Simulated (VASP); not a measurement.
# SiTeS in VASP: settings compared

Aim: see how the results for SiTeS move with the level of theory and the settings. Levels: PBE, HSE06. Tasks: relaxation of cell and atoms, single point.

Program: VASP 6.6.1. These are calculated values, not measurements. Logs are shortened: lines on timing, memory, paths and dates and some standing lists are left out, and cuts for length are marked.

## (1) The cell of the first run

The cell holds a slab with vacuum, 3 atoms: a = 3.472 Å, b = 3.472 Å, c = 18.000 Å, α = 90.00°, β = 90.00°, γ = 120.00°.

## (2) Relaxation of cell and atoms, PBE

Contents of INCAR:

```
SYSTEM = SiTeS
ALGO = Normal
DIPOL = 0.5 0.5 0.500
EDIFF = 1E-6
EDIFFG = -0.005
ENCUT = 600
GGA = PE
IBRION = 2
IDIPOL = 3
ISIF = 3
ISMEAR = -1
LASPH = .TRUE.
LCHARG = .FALSE.
LDIPOL = .TRUE.
LREAL = .FALSE.
LWAVE = .FALSE.
NELM = 100
NSW = 80
PREC = Accurate
SIGMA = 0.02
```

Contents of KPOINTS:

```
k-points
0
G
  12 12 1
  0 0 0
```

Contents of POSCAR:

```
SiTeS
1.0
    3.4724367600      0.0000000000      0.0000000000
   -1.7362183800      3.0072184472      0.0000000000
    0.0000000000      0.0000000000     18.0000000000
Si S Te
1 1 1
Direct
    0.0000000000      0.0000000000      0.5000000000
    0.3333333333      0.6666666667      0.5783879503
    0.6666666667      0.3333333333      0.4216120497
```

Potentials or basis: VASP PAW PBE potentials, release 64 (Si, S, Te).

The run is started by

```
$ cat potpaw_PBE.64/Si/POTCAR potpaw_PBE.64/S/POTCAR potpaw_PBE.64/Te/POTCAR > POTCAR
$ mpirun -np 1 vasp_std > vasp.out
```

OUTCAR:

```text
SYSTEM = SiTeS
   EDIFF = 1E-6
   EDIFFG = -0.005
   ENCUT = 600
   GGA = PE
   IBRION = 2
   ISIF = 3
   ISMEAR = -1
   LASPH = .TRUE.
   LREAL = .FALSE.
   NELM = 100
   NSW = 80
   PREC = Accurate

 ion  position               nearest neighbor table
   1  0.000  0.000  0.500-   2 2.45   3 2.45   3 2.45   2 2.45   3 2.45   2 2.45
   2  0.333  0.667  0.578-   1 2.45   1 2.45   1 2.45
   3  0.667  0.333  0.422-   1 2.45   1 2.45   1 2.45

  LATTYP: Found a hexagonal cell.
 ALAT       =     3.4724367600
 C/A-ratio  =     5.1836797166

  Lattice vectors:

 A1 = (   3.4724367600,   0.0000000000,   0.0000000000)
 A2 = (  -1.7362183800,   3.0072184472,   0.0000000000)
 A3 = (   0.0000000000,   0.0000000000,  18.0000000000)

Analysis of symmetry for initial positions (statically):
=====================================================================
 Subroutine PRICEL returns:
 Original cell was already a primitive cell.

 Routine SETGRP: Setting up the symmetry group for a
 hexagonal supercell.

 Subroutine GETGRP returns: Found  6 space group operations
 (whereof  6 operations were pure point group operations)
 out of a pool of 24 trial point group operations.

The static configuration has the point symmetry C_3v.

Analysis of symmetry for dynamics (positions and initial velocities):
=====================================================================
 Subroutine PRICEL returns:
 Original cell was already a primitive cell.

 Routine SETGRP: Setting up the symmetry group for a
 hexagonal supercell.

 Subroutine GETGRP returns: Found  6 space group operations
 (whereof  6 operations were pure point group operations)
 out of a pool of 24 trial point group operations.

The dynamic configuration has the point symmetry C_3v.

 Subroutine INISYM returns: Found  6 space group operations
 (whereof  6 operations are pure point group operations),
 and found     1 'primitive' translations

----------------------------------------------------------------------------------------

                                     Primitive cell

  volume of cell :     187.9628

  direct lattice vectors                    reciprocal lattice vectors
     3.472436760  0.000000000  0.000000000     0.287982206  0.166266604  0.000000000
    -1.736218380  3.007218447  0.000000000     0.000000000  0.332533209  0.000000000
     0.000000000  0.000000000 18.000000000     0.000000000  0.000000000  0.055555556

  length of vectors
     3.472436760  3.472436760 18.000000000     0.332533209  0.332533209  0.055555556

  position of ions in fractional coordinates (direct lattice)
     0.000000000  0.000000000  0.500000000
     0.333333333  0.666666667  0.578387950
     0.666666667  0.333333333  0.421612050

  ion indices of the primitive-cell ions
   primitive index   ion index
                 1           1
                 2           2
                 3           3

----------------------------------------------------------------------------------------

 KPOINTS: k-points

Automatic generation of k-mesh.
 Grid dimensions read from file:
 generate k-points for:   12   12    1

 Generating k-lattice:

  Cartesian coordinates                     Fractional coordinates (reciprocal lattice)
     0.023998517  0.013855550  0.000000000     0.083333333  0.000000000  0.000000000
     0.000000000  0.027711101  0.000000000     0.000000000  0.083333333  0.000000000
     0.000000000  0.000000000  0.055555556     0.000000000  0.000000000  1.000000000

  Length of vectors
     0.027711101  0.027711101  0.055555556

  Shift w.r.t. Gamma in fractional coordinates (k-lattice)
     0.000000000  0.000000000  0.000000000

 Subroutine IBZKPT returns following result:
 ===========================================

 Found     19 irreducible k-points:

 Following reciprocal coordinates:
            Coordinates               Weight
  0.000000  0.000000  0.000000      1.000000
  0.083333 -0.000000  0.000000      6.000000
  0.166667  0.000000  0.000000      6.000000
  0.250000  0.000000  0.000000      6.000000
  0.333333 -0.000000  0.000000      6.000000
  0.416667  0.000000  0.000000      6.000000
[... 11 lines left out ...]
  0.333333  0.250000  0.000000     12.000000
  0.333333  0.333333  0.000000      2.000000
   k-points           NKPTS =     19   k-points in BZ     NKDIM =     19   number of bands    NBANDS=     12
   number of dos      NEDOS =    301   number of ions     NIONS =      3
   total plane-waves  NPLWV = 112896
   dimension x,y,z NGX =    28 NGY =   28 NGZ =  144
   dimension x,y,z NGXF=    56 NGYF=   56 NGZF=  288
   ions per type =               1   1   1
   NGX,Y,Z   is equivalent  to a cutoff of  13.41, 13.41, 13.30 a.u.
   NGXF,Y,Z  is equivalent  to a cutoff of  26.81, 26.81, 26.60 a.u.
 SYSTEM =  SiTeS
   PREC   = accura    normal or accurate (medium, high low for compatibility)
   ISTART =      0    job   : 0-new  1-cont  2-samecut
   ICHARG =      2    charge: 1-file 2-atom 10-const
   ISPIN  =      1    spin polarized calculation?
   LNONCOLLINEAR =      F non collinear calculations
   LSORBIT =      F    spin-orbit coupling
   LASPH  =      T    aspherical Exc in radial PAW
   ENCUT  =  600.0 eV  44.10 Ry    6.64 a.u.   6.94  6.94 35.95*2*pi/ulx,y,z
   NELM   =    100;   NELMIN=  2; NELMDL= -5     # of ELM steps
   EDIFF  = 0.1E-05   stopping-criterion for ELM
   LREAL  =      F    real-space projection
   EDIFFG = -.5E-02   stopping-criterion for IOM
   NSW    =     80    number of steps for IOM
   IBRION =      2    ionic relax: 0-MD 1-quasi-New 2-CG
   NFREE  =      1    steps in history (QN), initial steepest desc. (CG)
   ISIF   =      3    stress and relaxation
   ISYM   =      2    0-nonsym 1-usesym 2-fastsym
   POTIM  = 0.5000    time-step for ionic-motion
   TEBEG  =    0.0;   TEEND  =   0.0 temperature during run
   PSTRESS=    0.0 pullay stress
   NELECT =      16.0000    total number of electrons
   NUPDOWN=      -1.0000    fix difference up-down
   EMIN   =  10.00;   EMAX   =-10.00  energy-range for DOS
   EFERMI =   0.00;   METHOD = LEGACY
   ISMEAR =    -1;   SIGMA  =   0.02  broadening in eV -4-tet -1-fermi 0-gaus
   EFERMI_NEDOS =   21; number of points for ismear=-14 and -15
   IALGO  =     38    algorithm
   IMIX   =      4    mixing-type and parameters
     AMIX     =   0.40;   BMIX     =  1.00
     AMIX_MAG =   1.60;   BMIX_MAG =  1.00
  volume/ion in A,a.u.               =      62.65       422.81
  Fermi-wavevector in a.u.,A,eV,Ry     =   0.720152  1.360890  7.056240  0.518619
  Thomas-Fermi vector in A             =   1.809531
   LORBIT       =      0    0 simple, 1 ext, 2 COOP (PROOUT), +10 PAW based schemes
   GGA     = PE    functional components
   LHFCALC =     F    Hartree Fock is set to
   AEXX    =    0.0000 exact exchange contribution
   IVDW    =     0    specifies the selected vdW correction
   LEPSILON=     F    determine dielectric tensor
   LRPA    =     F    only Hartree local field effects (RPA)
 conjugate gradient relaxation of ions
 non-spin polarized calculation
  energy-cutoff  :      600.00
  volume of cell :      187.96
 maximum number of plane-waves:      6293
 NGX is ok and might be reduce to    28
   NGX = 13   NGY = 13   NGZ = 71

--------------------------------------- Ionic step        1  -------------------------------------------

 number of electron      16.0000000 magnetization

 Free energy of the ion-electron system (eV)
  ---------------------------------------------------
  ext. energy  EPLUGINS =         0.00000000
  ---------------------------------------------------
  free energy    TOTEN  =       -12.35527234 eV

  energy without entropy =      -12.35367776  energy(sigma->0) =      -12.35447505

------------------------ aborting loop because EDIFF is reached ----------------------------------------

  FORCE on cell =-STRESS in cart. coord.  units (eV):
  Direction    XX          YY          ZZ          XY          YZ          ZX
  --------------------------------------------------------------------------------------
  -------------------------------------------------------------------------------------
  Total        4.7959914      4.7959914      3.8314615     -0.0000000      0.0000000      0.0000000
  in kB       40.8805896     40.8805896     32.6590257     -0.0000000      0.0000000      0.0000000
  external PRESSURE =      38.1400683 kB  Pullay stress =       0.0000000 kB
[... 26 lines left out ...]
 number of electron      16.0000000 magnetization

------------------------ aborting loop because EDIFF is reached ----------------------------------------

 vacuum level on the upper side and lower side of the slab       (xc-potential included)        -0.029        -0.534

  FORCE on cell =-STRESS in cart. coord.  units (eV):
  Direction    XX          YY          ZZ          XY          YZ          ZX
  --------------------------------------------------------------------------------------
  -------------------------------------------------------------------------------------
  Total       -4.4689163     -4.4689163     -2.4815228      0.0000000      0.0000000      0.0000000
  in kB      -30.9273991    -30.9273991    -17.1735248      0.0000000      0.0000000      0.0000000
  external PRESSURE =     -26.3427744 kB  Pullay stress =       0.0000000 kB
[... 55 lines left out ...]
  FREE ENERGIE OF THE ION-ELECTRON SYSTEM (eV)
  ---------------------------------------------------
  free  energy   TOTEN  =       -12.9534796502 eV

  energy  without entropy=      -12.9525530354  energy(sigma->0) =      -12.95301634

[... ionic steps 4 to 10 ...]

--------------------------------------- Ionic step       11  -------------------------------------------

 number of electron      16.0000000 magnetization

------------------------ aborting loop because EDIFF is reached ----------------------------------------
[... 32 lines left out ...]
--------------------------------------- Ionic step       12  -------------------------------------------

 number of electron      16.0000000 magnetization

 dipolmoment           0.000000      0.000000      0.039118 electrons x Angstroem

------------------------ aborting loop because EDIFF is reached ----------------------------------------

  FORCE on cell =-STRESS in cart. coord.  units (eV):
  Direction    XX          YY          ZZ          XY          YZ          ZX
  --------------------------------------------------------------------------------------
  -------------------------------------------------------------------------------------
  Total       -0.0073505     -0.0073505      0.0245684      0.0000000      0.0000000      0.0000000
  in kB       -0.0585150     -0.0585150      0.1955810      0.0000000      0.0000000      0.0000000
  external PRESSURE =       0.0261837 kB  Pullay stress =       0.0000000 kB
[... 24 lines left out ...]
--------------------------------------- Ionic step       13  -------------------------------------------

 number of electron      16.0000000 magnetization

 dipolmoment          -0.000000      0.000000      0.038961 electrons x Angstroem

 Free energy of the ion-electron system (eV)
  ---------------------------------------------------
  ext. energy  EPLUGINS =         0.00000000
  ---------------------------------------------------
  free energy    TOTEN  =       -13.02135836 eV

  energy without entropy =      -13.02022385  energy(sigma->0) =      -13.02079110

 E-fermi :  -0.9189     XC(G=0):  -3.7994

 val. band max:       -0.9653537669   @ k =   0.4167   0.0833   0.0000
 cond. band min:      -0.8243234142   @ k =   0.3333  -0.0000   0.0000
 fundamental gap:      0.1410303527
 Fermi energy:        -0.9188572528

 k-point     1 :       0.0000    0.0000    0.0000
  band No.  band energies     occupation
      1     -16.1660      2.00000
      2     -13.7238      2.00000
      3      -7.6803      2.00000
      4      -3.4640      2.00000
      5      -3.3718      2.00000
      6      -3.3718      2.00000
      7      -0.3712      0.00000
      8      -0.3712      0.00000
      9      -0.0039      0.00000
     10       2.3502      0.00000
     11       2.5611      0.00000
     12       2.5611      0.00000
[... 258 lines left out ...]
      1     -14.0783      2.00000
      2     -11.5770      2.00000
      3      -9.7774      2.00000
      4      -6.6961      2.00000
      5      -6.0287      2.00000
      6      -5.9957      2.00000
      7      -3.3626      2.00000
      8      -2.6867      2.00000
      9      -0.3724      0.00000
     10       2.8811      0.00000
     11       3.7455      0.00000
     12       4.0458      0.00000

------------------------ aborting loop because EDIFF is reached ----------------------------------------

 vacuum level on the upper side and lower side of the slab       (xc-potential included)         0.311        -0.326

  FORCE on cell =-STRESS in cart. coord.  units (eV):
  Direction    XX          YY          ZZ          XY          YZ          ZX
  --------------------------------------------------------------------------------------
  -------------------------------------------------------------------------------------
  Total       -0.0085960     -0.0085960     -0.0014016      0.0000000      0.0000000      0.0000000
  in kB       -0.0684193     -0.0684193     -0.0111557      0.0000000      0.0000000      0.0000000
  external PRESSURE =      -0.0493315 kB  Pullay stress =       0.0000000 kB
[... 18 lines left out ...]
  FREE ENERGIE OF THE ION-ELECTRON SYSTEM (eV)
  ---------------------------------------------------
  free  energy   TOTEN  =       -13.0213583596 eV

  energy  without entropy=      -13.0202238470  energy(sigma->0) =      -13.02079110

 reached required accuracy - stopping structural energy minimisation

 vacuum level on the upper side and lower side of the slab         4.163         3.506
```

Wall time 7.6 min (1 thread of Intel Xeon Platinum 8375C at 2.90GHz (Ice Lake), shared host); peak memory 0.38 GiB.

What came out:

```yaml
Free_energy: -13.0214 eV
Relaxed_cell: a = 3.523 Å, b = 3.523 Å, c = 18.731 Å, α = 90.00°, β = 90.00°, γ = 120.00°
Space_group_after_relaxing_to_0.1_Å: P3m1 (No. 156)
Energy_gained_by_relaxing: 222.0 meV/atom
Ionic_steps: 13
Band_gap_on_the_k_mesh: zero (bands 8 and 9 overlap by 1.19 eV)
```

The path:
| step | energy change (eV) | largest force (eV/Å) | pressure (GPa) | volume (Å³) |
| --- | --- | --- | --- | --- |
| 1 | 0.0000 | 4.2349 | 3.81 | 187.96 |
| 2 | -0.3115 | 1.0110 | -2.63 | 231.51 |
| 3 | -0.5982 | 0.6599 | -0.92 | 210.64 |
| 4 | -0.5993 | 0.7678 | -0.80 | 209.73 |
| 5 | -0.5993 | 0.8236 | -0.74 | 209.28 |
| 6 | -0.6531 | 0.2589 | 0.01 | 202.11 |
| 7 | -0.6547 | 0.2979 | 0.22 | 200.42 |
| 8 | -0.6655 | 0.0912 | 0.02 | 201.26 |
| 9 | -0.6657 | 0.0871 | -0.01 | 201.36 |
| 10 | -0.6661 | 0.0162 | 0.01 | 201.25 |
| 11 | -0.6661 | 0.0131 | 0.00 | 201.26 |
| 12 | -0.6661 | 0.0130 | 0.00 | 201.26 |
| 13 | -0.6661 | 0.0010 | 0.00 | 201.29 |

Final structure:
```
Si S Te
1.0
     3.52266    0.00000    0.00000
    -1.76133    3.05071    0.00000
     0.00000    0.00000   18.73079
Si S Te
1 1 1
Direct
  0.00000 0.00000 0.50952
  0.33333 0.66667 0.57595
  0.66667 0.33333 0.41453
```

Caveat: the relaxation moved the vacuum too, so the length across it says nothing of the material; spin-orbit coupling is left out, which moves the levels of the heavy elements.

(Part 1 of 3 ends here.)

The gap in the log of VASP goes by the Fermi energy; the results here count the filled bands.

A closer look at the VASP input:

A setting needs another look in one of the VASP runs behind these results (SiTeS, PBE, 12×12×1 mesh). ISIF = 3 relaxes the whole cell, including the vector across the vacuum. That length has no physical value to relax to, so the relaxed volume means nothing, and if the vacuum shrinks the periodic images begin to interact. Only the in-plane vectors should relax.

The run was repeated with this line in the INCAR, all else as before:

```
LATTICE_CONSTRAINTS = .TRUE. .TRUE. .FALSE.
```

|  | first run | second run |
| --- | --- | --- |
| length of the vector across the vacuum (Å) | 18.731 | 18.000 |
| relaxed length of the first cell vector (Å) | 3.523 | 3.522 |
| relaxed length of the second cell vector (Å) | 3.523 | 3.522 |

The first run's third vector and volume are artefacts of the relaxation. The in-plane vectors agree to 0.002 Å, so those stand.

Both runs used VASP 6.6.1, the later one in a build with local bug fixes that don't change this comparison. The second took 6.9 min on one core of an Intel Xeon 6975P-C, on a shared host.
